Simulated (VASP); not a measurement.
Write the native input for VASP 6.6.1 that does the following.

| Quantity | Value |
| --- | --- |
| Task | dielectric tensor |
| Functional | r2SCAN |
| Potentials or basis | VASP PAW PBE potentials, release 64 (B, P) |
| Cutoff | 520 eV |
| k mesh | 8 × 8 × 8 |
| Occupations | gaussian, width 0.01 eV |
| Spin | no spin polarisation |
| Dipole correction | no |
| Further INCAR settings | ALGO = Normal; EDIFF = 1e-08 |

The structure of BP lies in POSCAR:

```
BP
1.0
   -0.0176534898      2.2733453358      2.2733453358
    2.2733453358     -0.0176534898      2.2733453358
    2.2733453358      2.2733453358     -0.0176534898
B P
1 1
Direct
   -0.0002845727     -0.0002845727     -0.0002845727
    0.2502845727      0.2502845727      0.2502845727
```

This cell differs from its parent crystal: epitaxial 111 strain +1.0%.

These files were run (other wordings do the same):

INCAR

```
SYSTEM = BP
ALGO = Normal
EDIFF = 1E-8
ENCUT = 520
ISIF = 2
ISMEAR = 0
LASPH = .TRUE.
LCALCEPS = .TRUE.
LCHARG = .FALSE.
LMIXTAU = .TRUE.
LREAL = .FALSE.
LWAVE = .FALSE.
METAGGA = R2SCAN
NELM = 60
PREC = Accurate
SIGMA = 0.01
```

KPOINTS

```
k-points
0
G
  8 8 8
  0 0 0
```

Potentials or basis: VASP PAW PBE potentials, release 64 (B, P).

Run with:

```sh
$ cat potpaw_PBE.64/B/POTCAR potpaw_PBE.64/P/POTCAR > POTCAR
$ mpirun -np 1 vasp_std > vasp.out
```

It gave:

```yaml
Band_gap_on_the_k_mesh: 1.43 eV (least direct gap 3.49 eV)
Electronic_dielectric_tensor_diagonal: 8.65
Born_charges_mean_of_the_diagonal: B -0.38; P +0.38 e
```

Caveat: the cell differs from its parent crystal (epitaxial 111 strain +1.0%).

Run time: 19 min on 1 thread of Oxide Virtual Turin-like Processor, on a shared host, peak memory 0.21 GiB.

Follow-up:

There is a warning in the output of the VASP run above:

```
One or more components of EFIELD_PEAD are too large for comfort. In
all probability, you are too near to the onset of Zener tunneling.
Possible SOLUTIONS:
) Choose a smaller electric field.
) Use a less dense grid of k-points.
```

The finite field is too strong for this gap and k mesh. Near the onset of Zener tunnelling the polarised state is no longer stable, and the response needn't be linear. A weaker field also needs a tight EDIFF, as the signal shrinks with it.

The run was repeated with this line in the INCAR, and nothing else changed:

```
EFIELD_PEAD = 0.002 0.002 0.002
```

The warning no longer appears.

|  | first run | second run |
| --- | --- | --- |
| electronic dielectric constant, mean of the diagonal | 8.65 | 8.63 |

Here the values hardly move, which could only be known by checking.

Both runs used VASP 6.6.1, the later one in a build with local bug fixes. The second took 7.4 min on one core of an Intel Xeon Platinum 8259CL, on a shared host.
